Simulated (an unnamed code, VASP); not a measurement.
# SiGe in two plane-wave programs

Aim: how closely do two programs agree when they are given the same cell, functional and k mesh? The cell is taken from a series of runs on this material, whose earlier steps may have relaxed, scaled, displaced or heated it; both programs get it as it stands.

Calculated with the unnamed code; plane waves, with VASP 6.6.1 beside it; PBE.

## 1. Starting point

The cell holds 2 atoms: 1 Si and 1 Ge. Its edges and angles: a = 3.981 Å, b = 3.981 Å, c = 24.900 Å, α = 90.0°, β = 90.0°, γ = 120.0°. Vacuum lies along c.

## 2. VASP: zone-centre phonons, PBE

Second derivatives magnify differences that forces hide, and they need a tight electronic threshold.

Lines of VASP's logs that name or quote its potential files are left out.

INCAR

```
SYSTEM = SiGe
PREC = Accurate
ENCUT = 500
EDIFF = 1E-08
NELM = 120
ISMEAR = 1
SIGMA = 0.2
LREAL = .FALSE.
ALGO = Normal
GGA = PE
NBANDS = 15
LORBIT = 11
LWAVE = .FALSE.
LCHARG = .FALSE.
ISIF = 2
LDIPOL = .TRUE.
IDIPOL = 3
DIPOL = 0.5 0.5 0.402
LVHAR = .TRUE.
IBRION = 8
LASPH = .TRUE.
GGA_COMPAT = .FALSE.
NELMDL = -8
KPAR = 2
```

POSCAR

```
SiGe
1.0
    3.9806751155      0.0000000000      0.0000000000
   -1.9903375578      3.4473657743      0.0000000000
    0.0000000000      0.0000000000     24.9000000000
Si Ge
1 1
Direct
    0.3333333333      0.6666666667      0.4128819343
    0.6666666667      0.3333333333      0.3903309171
```

KPOINTS

```
Automatic mesh
0
Gamma
12 12 1
0 0 0
```

Potentials, in the order of the species: Si and Ge_d (PBE family, release 64).

Launch:

```sh
> mpirun -np 2 vasp_std
```

Numbers of over 12 decimals in the logs are rounded to 6 here.

The log of the run:

```text
[banner, memory and clock lines left out]
running    2 mpi-ranks, on    1 nodes
 distrk:  each k-point on    1 cores,    2 groups
 distr:  one band on    1 cores,    1 groups

 POSCAR found type information on POSCAR SiGe
 POSCAR found :  2 types and       2 ions
 LDA part: xc-table for (Slater+PW92), standard interpolation
 POSCAR, INCAR and KPOINTS ok, starting setup
 FFT: planning ... GRIDC
 FFT: planning ... GRID_SOFT
 FFT: planning ... GRID
 WAVECAR not read
 entering main loop
       N       E                     dE             d eps       ncg     rms          rms(c)
DAV:   1     0.843024306439E+02    0.84302E+02   -0.78796E+03   674   0.966E+02
DAV:   2    -0.267941324005E+00   -0.84570E+02   -0.81938E+02   689   0.197E+02
DAV:   3    -0.854803336430E+01   -0.82801E+01   -0.82457E+01   746   0.749E+01
DAV:   4    -0.893843674000E+01   -0.39040E+00   -0.39021E+00   796   0.205E+01
DAV:   5    -0.895717723689E+01   -0.18740E-01   -0.18740E-01   887   0.368E+00
DAV:   6    -0.895749482379E+01   -0.31759E-03   -0.31758E-03   880   0.502E-01
DAV:   7    -0.895750927804E+01   -0.14454E-04   -0.14455E-04   962   0.922E-02
DAV:   8    -0.895750964039E+01   -0.36236E-06   -0.36200E-06   895   0.143E-02    0.358E+00
DAV:   9    -0.883590103152E+01    0.12161E+00   -0.68085E-02   745   0.188E+00    0.212E+00
DAV:  10    -0.876295220372E+01    0.72949E-01   -0.15447E-01   780   0.264E+00    0.190E-01
DAV:  11    -0.876342249808E+01   -0.47029E-03   -0.15932E-02   812   0.112E+00    0.141E-01
DAV:  12    -0.876248229753E+01    0.94020E-03   -0.98301E-04   923   0.219E-01    0.899E-02
DAV:  13    -0.876127508700E+01    0.12072E-02   -0.54889E-04   738   0.987E-02    0.290E-02
DAV:  14    -0.876098141068E+01    0.29368E-03   -0.24473E-04   787   0.659E-02    0.259E-02
[...]
DAV:  20    -0.876206078642E+01   -0.40640E-04   -0.16796E-06   738   0.339E-03    0.521E-04
DAV:  21    -0.876208057877E+01   -0.19792E-04   -0.72657E-07   724   0.204E-03    0.314E-04
DAV:  22    -0.876208878410E+01   -0.82053E-05   -0.27342E-07   621   0.110E-03    0.167E-04
DAV:  23    -0.876209130943E+01   -0.25253E-05   -0.57714E-08   585   0.550E-04    0.602E-05
DAV:  24    -0.876209216448E+01   -0.85505E-06   -0.19023E-08   585   0.356E-04    0.327E-05
DAV:  25    -0.876209226506E+01   -0.10058E-06   -0.52622E-10   635   0.124E-04    0.108E-05
DAV:  26    -0.876209230148E+01   -0.36416E-07   -0.41947E-10   502   0.994E-05    0.802E-06
DAV:  27    -0.876209230867E+01   -0.71936E-08    0.57717E-11   558   0.560E-05
   1 F= -.87620923E+01 E0= -.87616231E+01  d E =-.140774E-02
 Linear response reoptimize wavefunctions to high precision
DAV:   1    -0.876209231053E+01   -0.18586E-08    0.11929E-10   495   0.396E-05
DAV:   2    -0.876209231049E+01    0.42746E-10    0.15001E-10   628   0.233E-05
 Linear response DOF=           4
 Linear response progress:
  Degree of freedom:   1/  4
       N       E                     dE             d eps       ncg     rms          rms(c)
RMM:   1    -0.203243836740E-01   -0.20324E-01    0.66222E-03  4723   0.128E+00
RMM:   2    -0.175940129918E-01    0.27304E-02   -0.33914E-03  3809   0.438E-01    0.814E-02
RMM:   3    -0.176521750960E-01   -0.58162E-04    0.89775E-05  3990   0.147E-01    0.496E-02
RMM:   4    -0.178041464514E-01   -0.15197E-03   -0.48312E-05  4217   0.667E-02    0.437E-03
RMM:   5    -0.177910346786E-01    0.13112E-04   -0.61449E-06  4657   0.188E-02    0.316E-03
RMM:   6    -0.177807279063E-01    0.10307E-04   -0.29695E-07  4588   0.674E-03    0.988E-04
RMM:   7    -0.177797461031E-01    0.98180E-06   -0.84337E-08  4723   0.232E-03    0.161E-04
RMM:   8    -0.177803218706E-01   -0.57577E-06   -0.23023E-08  4881   0.643E-04    0.478E-05
RMM:   9    -0.177803265530E-01   -0.46824E-08   -0.67039E-09  4832   0.186E-04    0.243E-05
 first order change of Fermi-energy  -0.10227E-04
 force on displaced ion       1 direction 1 : -12.693  -0.060  -0.000
 Linear response progress:
  Degree of freedom:   2/  4
       N       E                     dE             d eps       ncg     rms          rms(c)
RMM:   1    -0.252394507919E-01   -0.25239E-01    0.37673E-04  1053   0.923E-01
RMM:   2    -0.250244738333E-01    0.21498E-03   -0.18643E-03  1108   0.213E-01    0.797E-02
RMM:   3    -0.244582593166E-01    0.56621E-03   -0.63189E-04  1040   0.127E-01    0.363E-02
RMM:   4    -0.244156051245E-01    0.42654E-04   -0.53253E-05  1052   0.580E-02    0.223E-02
RMM:   5    -0.244440668759E-01   -0.28462E-04   -0.29498E-05  1145   0.318E-02    0.546E-03
RMM:   6    -0.244821406739E-01   -0.38074E-04   -0.23216E-06  1111   0.148E-02    0.346E-03
RMM:   7    -0.245398227237E-01   -0.57682E-04   -0.22617E-06  1181   0.787E-03    0.132E-03
RMM:   8    -0.245633308554E-01   -0.23508E-04   -0.11701E-06  1108   0.458E-03    0.845E-04
RMM:   9    -0.245800847643E-01   -0.16754E-04   -0.15148E-06  1189   0.299E-03    0.450E-04
RMM:  10    -0.245807676228E-01   -0.68286E-06   -0.60648E-07  1203   0.170E-03    0.238E-04
RMM:  11    -0.245793204183E-01    0.14472E-05   -0.31164E-07  1125   0.128E-03    0.139E-04
RMM:  12    -0.245765227582E-01    0.27977E-05   -0.13849E-07  1252   0.726E-04    0.728E-05
RMM:  13    -0.245757740900E-01    0.74867E-06   -0.20292E-08  1137   0.394E-04    0.377E-05
RMM:  14    -0.245752403145E-01    0.53378E-06   -0.40351E-08  1124   0.279E-04    0.140E-05
RMM:  15    -0.245752040716E-01    0.36243E-07   -0.23290E-08  1230   0.127E-04    0.117E-05
RMM:  16    -0.245754533093E-01   -0.24924E-06    0.12348E-08  1129   0.115E-04    0.729E-06
RMM:  17    -0.245756296347E-01   -0.17633E-06    0.30983E-09  1213   0.579E-05    0.391E-06
RMM:  18    -0.245759622891E-01   -0.33265E-06    0.96178E-09  1240   0.461E-05    0.172E-06
RMM:  19    -0.245760318003E-01   -0.69511E-07    0.14649E-08  1231   0.187E-05    0.134E-06
RMM:  20    -0.245760965058E-01   -0.64706E-07    0.84479E-09  1125   0.168E-05    0.558E-07
RMM:  21    -0.245761128957E-01   -0.16390E-07   -0.39000E-11  1105   0.154E-05    0.466E-07
RMM:  22    -0.245761156208E-01   -0.27251E-08    0.18397E-08  1142   0.118E-05    0.150E-07
 first order change of Fermi-energy  -0.24060E+00
 force on displaced ion       1 direction 3 :  -0.000  -0.000  -1.585
 Linear response progress:
  Degree of freedom:   3/  4
       N       E                     dE             d eps       ncg     rms          rms(c)
RMM:   1    -0.186931936784E+00   -0.18693E+00    0.72207E+00  2590   0.557E+01
RMM:   2    -0.194751523405E+00   -0.78196E-02   -0.16613E-02  4134   0.965E-01    0.881E-02
RMM:   3    -0.194864309321E+00   -0.11279E-03   -0.12068E-03  4252   0.308E-01    0.515E-02
RMM:   4    -0.194873992759E+00   -0.96834E-05   -0.14340E-04  4415   0.121E-01    0.459E-03
RMM:   5    -0.194875851107E+00   -0.18583E-05   -0.24623E-05  4676   0.485E-02    0.234E-03
RMM:   6    -0.194873376587E+00    0.24745E-05   -0.32213E-06  4831   0.185E-02    0.487E-04
RMM:   7    -0.194874694263E+00   -0.13177E-05   -0.66368E-07  4868   0.768E-03    0.303E-04
RMM:   8    -0.194875953201E+00   -0.12589E-05   -0.16892E-07  4915   0.313E-03    0.802E-05
RMM:   9    -0.194876088298E+00   -0.13510E-06   -0.63636E-08  4939   0.138E-03    0.301E-05
RMM:  10    -0.194876034324E+00    0.53975E-07   -0.44747E-08  4906   0.638E-04    0.162E-05
RMM:  11    -0.194876153314E+00   -0.11899E-06   -0.95198E-08  4947   0.289E-04    0.580E-06
RMM:  12    -0.194876197726E+00   -0.44412E-07   -0.12502E-07  5006   0.146E-04    0.277E-06
RMM:  13    -0.194876238231E+00   -0.40505E-07   -0.13870E-07  4924   0.762E-05    0.115E-06
RMM:  14    -0.194876241739E+00   -0.35077E-08   -0.12059E-07  4964   0.459E-05    0.165E-06
RMM:  15    -0.194876235067E+00    0.66717E-08   -0.25444E-08  4703   0.316E-05    0.234E-06
 first order change of Fermi-energy  -0.41275E-04
 force on displaced ion       2 direction 1 : -12.741  -0.060   0.000
 Linear response progress:
  Degree of freedom:   4/  4
       N       E                     dE             d eps       ncg     rms          rms(c)
RMM:   1    -0.197673631374E+00   -0.19767E+00    0.94287E+00   668   0.646E+01
RMM:   2    -0.205645700802E+00   -0.79721E-02   -0.14823E-02  1152   0.923E-01    0.249E-01
RMM:   3    -0.197876195919E+00    0.77695E-02   -0.10485E-02  1040   0.636E-01    0.744E-02
RMM:   4    -0.197513799971E+00    0.36240E-03   -0.80617E-04  1063   0.308E-01    0.443E-02
RMM:   5    -0.197529501704E+00   -0.15702E-04   -0.29547E-04  1169   0.150E-01    0.223E-02
RMM:   6    -0.197791622712E+00   -0.26212E-03   -0.70118E-05  1081   0.681E-02    0.110E-02
RMM:   7    -0.197943471804E+00   -0.15185E-03   -0.22012E-05  1190   0.293E-02    0.530E-03
RMM:   8    -0.198031276806E+00   -0.87805E-04   -0.16956E-05  1217   0.150E-02    0.277E-03
RMM:   9    -0.198048117497E+00   -0.16841E-04   -0.85567E-06  1227   0.771E-03    0.147E-03
RMM:  10    -0.198064516548E+00   -0.16399E-04   -0.83121E-06  1105   0.851E-03    0.796E-04
RMM:  11    -0.198057223843E+00    0.72927E-05   -0.31657E-06  1120   0.537E-03    0.466E-04
RMM:  12    -0.198050747433E+00    0.64764E-05   -0.38821E-07  1120   0.187E-03    0.268E-04
RMM:  13    -0.198046332453E+00    0.44150E-05   -0.25328E-07  1122   0.249E-03    0.156E-04
RMM:  14    -0.198044499280E+00    0.18332E-05   -0.32258E-08  1175   0.659E-04    0.612E-05
RMM:  15    -0.198043473341E+00    0.10259E-05   -0.10536E-08  1133   0.475E-04    0.233E-05
RMM:  16    -0.198043599173E+00   -0.12583E-06   -0.51959E-09  1247   0.216E-04    0.144E-05
RMM:  17    -0.198043772706E+00   -0.17353E-06    0.12407E-08  1121   0.182E-04    0.145E-05
RMM:  18    -0.198044370025E+00   -0.59732E-06   -0.21176E-08  1149   0.111E-04    0.634E-06
RMM:  19    -0.198044727506E+00   -0.35748E-06   -0.97913E-09  1161   0.788E-05    0.382E-06
RMM:  20    -0.198045043048E+00   -0.31554E-06   -0.45678E-09  1217   0.521E-05    0.123E-06
RMM:  21    -0.198045075135E+00   -0.32087E-07    0.15307E-09  1221   0.261E-05    0.701E-07
RMM:  22    -0.198045088488E+00   -0.13353E-07   -0.92587E-09  1205   0.226E-05    0.499E-07
RMM:  23    -0.198045093329E+00   -0.48414E-08   -0.95587E-09  1149   0.199E-05    0.251E-07
 first order change of Fermi-energy   0.40320E+00
 force on displaced ion       2 direction 3 :  -0.000   0.000  -6.466
 Linear response finished
```

Parts of OUTCAR (step 2):

```text
ion  position               nearest neighbor table
   1  0.333  0.667  0.413-   2 2.37   2 2.37   2 2.37
   2  0.667  0.333  0.390-   1 2.37   1 2.37   1 2.37

  LATTYP: Found a hexagonal cell.
 ALAT       =     3.9806751155
 C/A-ratio  =     6.2552203527

 Subroutine GETGRP returns: Found  6 space group operations
 (whereof  6 operations were pure point group operations)

The static configuration has the point symmetry C_3v.

 Found     19 irreducible k-points:

   k-points           NKPTS =     19   k-points in BZ     NKDIM =     19   number of bands    NBANDS=     15

   dimension x,y,z NGX =    30 NGY =   30 NGZ =  192
   dimension x,y,z NGXF=    60 NGYF=   60 NGZF=  384

   ENCUT  =  500.0 eV  36.75 Ry    6.06 a.u.   7.26  7.26 45.40*2*pi/ulx,y,z

   NELECT =      18.0000    total number of electrons

 k-points in reciprocal lattice and weights: Automatic mesh
   0.00000000  0.00000000  0.00000000       0.007
   0.08333333  0.00000000  0.00000000       0.042
   0.16666667  0.00000000  0.00000000       0.042
   0.25000000  0.00000000  0.00000000       0.042
   0.33333333 -0.00000000  0.00000000       0.042
   0.41666667  0.00000000  0.00000000       0.042
   0.50000000  0.00000000  0.00000000       0.021
   0.08333333  0.08333333  0.00000000       0.042
   0.16666667  0.08333333  0.00000000       0.083
[...]
0.33333333  0.25000000  0.00000000       0.083
   0.33333333  0.33333333  0.00000000       0.014

 dipolmoment           0.000000      0.000000      0.008190 electrons x Angstroem

 average (electrostatic) potential at core
       1 -92.9709       2 -82.3936

  Total       -0.6839569     -0.6839569     -0.0209496      0.0000000      0.0000000      0.0000000
  in kB       -3.2069772     -3.2069772     -0.0982296      0.0000000      0.0000000      0.0000000
  external PRESSURE =      -2.1707280 kB  Pullay stress =       0.0000000 kB

  energy-cutoff  :      500.00
  volume of cell :      341.70
      direct lattice vectors                 reciprocal lattice vectors
     3.980675115  0.000000000  0.000000000     0.251213669  0.145038279  0.000000000
    -1.990337558  3.447365774  0.000000000     0.000000000  0.290076559  0.000000000
     0.000000000  0.000000000 24.900000000     0.000000000  0.000000000  0.040160643

 POSITION                                       TOTAL-FORCE (eV/Angst)
 -----------------------------------------------------------------------------------
     -0.00000      2.29824     10.28076        -0.000000      0.000000     -0.006734
      1.99034      1.14912      9.71924         0.000000     -0.000000      0.006734
 -----------------------------------------------------------------------------------
    total drift:                               -0.000000      0.000001      0.001268

 Eigenvectors and eigenvalues of the dynamical matrix
 ----------------------------------------------------

   1 f  =   12.383277 THz    77.806424 2PiTHz  413.061661 cm-1    51.213096 meV
             X         Y         Z           dx          dy          dz
     -0.000000  2.298244 10.280760    -0.274959    0.802952   -0.000000
      1.990338  1.149122  9.719240     0.171324   -0.500313    0.000000

   2 f  =   12.383277 THz    77.806424 2PiTHz  413.061661 cm-1    51.213096 meV
             X         Y         Z           dx          dy          dz
     -0.000000  2.298244 10.280760    -0.802952   -0.274959   -0.000000
      1.990338  1.149122  9.719240     0.500313    0.171324    0.000000

   3 f  =    6.319057 THz    39.703807 2PiTHz  210.781058 cm-1    26.133509 meV
             X         Y         Z           dx          dy          dz
     -0.000000  2.298244 10.280760     0.000000    0.000000   -0.640347
      1.990338  1.149122  9.719240     0.000000    0.000000    0.768085

   4 f/i=    0.010403 THz     0.065365 2PiTHz    0.347013 cm-1     0.043024 meV
             X         Y         Z           dx          dy          dz
     -0.000000  2.298244 10.280760    -0.497001   -0.180707   -0.000000
      1.990338  1.149122  9.719240    -0.797637   -0.290017    0.000000

   5 f/i=    0.010403 THz     0.065365 2PiTHz    0.347013 cm-1     0.043024 meV
             X         Y         Z           dx          dy          dz
     -0.000000  2.298244 10.280760     0.180707   -0.497001    0.000000
      1.990338  1.149122  9.719240     0.290017   -0.797637    0.000000

   6 f/i=    2.090282 THz    13.133627 2PiTHz   69.724293 cm-1     8.644707 meV
             X         Y         Z           dx          dy          dz
     -0.000000  2.298244 10.280760    -0.000000    0.000000    0.768085
      1.990338  1.149122  9.719240    -0.000000    0.000000    0.640347

 ELASTIC MODULI CONTR FROM IONIC RELAXATION (kBar)
 Direction    XX          YY          ZZ          XY          YZ          ZX
 --------------------------------------------------------------------------------
 XX        -723.9092   -680.3829   -695.0015      0.0000    -17.3047      0.0000
 YY        -680.3829   -723.9092   -695.0015      0.0000     17.3047     -0.0000
 ZZ        -695.0015   -695.0015   -687.9297      0.0000     -0.0000     -0.0000
 XY           0.0000      0.0000      0.0000    -21.7632     -0.0000    -21.0879
 YZ         -17.3047     17.3047     -0.0000     -0.0000    -13.7597      0.0000
 ZX           0.0000     -0.0000     -0.0000    -21.0879      0.0000    -20.4336
 --------------------------------------------------------------------------------

 vacuum level on the upper side and lower side of the slab         1.299         1.191
```

Energies printed during the response cycles are not total energies of the cell.

## Rerun: the dipole correction in a response run

The input of VASP's phonon run in step 2 combines linear response (IBRION = 8) with the dipole correction (LDIPOL). VASP doesn't warn of that, but in this version the combination can spoil the modes that move atoms along the normal. The modes show it: a free slab can be moved in any direction at no cost, so three of them must be zero, yet only two lie within 10 cm⁻¹ of zero.

The rerun leaves the dipole correction out. Changes to INCAR:

```diff
-LDIPOL = .TRUE.
-IDIPOL = 3
-DIPOL = 0.5 0.5 0.402
-LVHAR = .TRUE.
-KPAR = 2
+KPAR = 4
```

KPAR shares the k points among the ranks. The runs of the test:

| run | LDIPOL |
| --- | --- |
| first run | on |
| rerun | off |
| finite displacements | on |

The modes in cm⁻¹, with imaginary ones negative and each column sorted, so that a row need not be the same vibration throughout:

| no. | first run | rerun | finite displacements |
| --- | --- | --- | --- |
| 1 | -69.7 | -0.5 | -0.7 |
| 2 | -0.3 | -0.3 | -0.5 |
| 3 | -0.3 | -0.3 | -0.5 |
| 4 | 210.8 | 189.4 | 189.5 |
| 5 | 413.1 | 413.0 | 404.0 |
| 6 | 413.1 | 413.0 | 404.0 |

Finite displacements (IBRION = 6) are an independent check, and do work with the dipole correction. Row by row, the rerun and that check differ most at no. 5 (413.0 against 404.0 cm⁻¹) and no. 6 (413.0 against 404.0 cm⁻¹). Where the two methods differ, the frequency stays in doubt. The first run was on 2 MPI ranks of Intel Xeon Platinum 8375C at 2.90GHz (Ice Lake), shared host. The new runs used another build of VASP 6.6.1, on 4 MPI ranks of AMD EPYC (Zen 4) in a virtual machine, shared host.

Row by row, the first run and the rerun differ most at no. 1 (-69.7 against -0.5 cm⁻¹) and no. 4 (210.8 against 189.4 cm⁻¹). These values supersede the first ones. Other numbers and conclusions above still rest on the first settings, and may be off too.

(Part 1 of 2 ends here.)

[Lines on the potential files, build, host, timing and source positions are cut from VASP's logs without a mark.]

[Logs are printed without paths, hosts, clocks, repeated set-up lines and the standing remarks that a program may print on its own settings, such as how far it seeks lower states.]

[Hosts, paths, dates, database ids (printed as entryN), source tags and the programs' standing remarks are cut or masked in the printed files.]

[VASP runs that did not converge can be left out without a line of their own.]
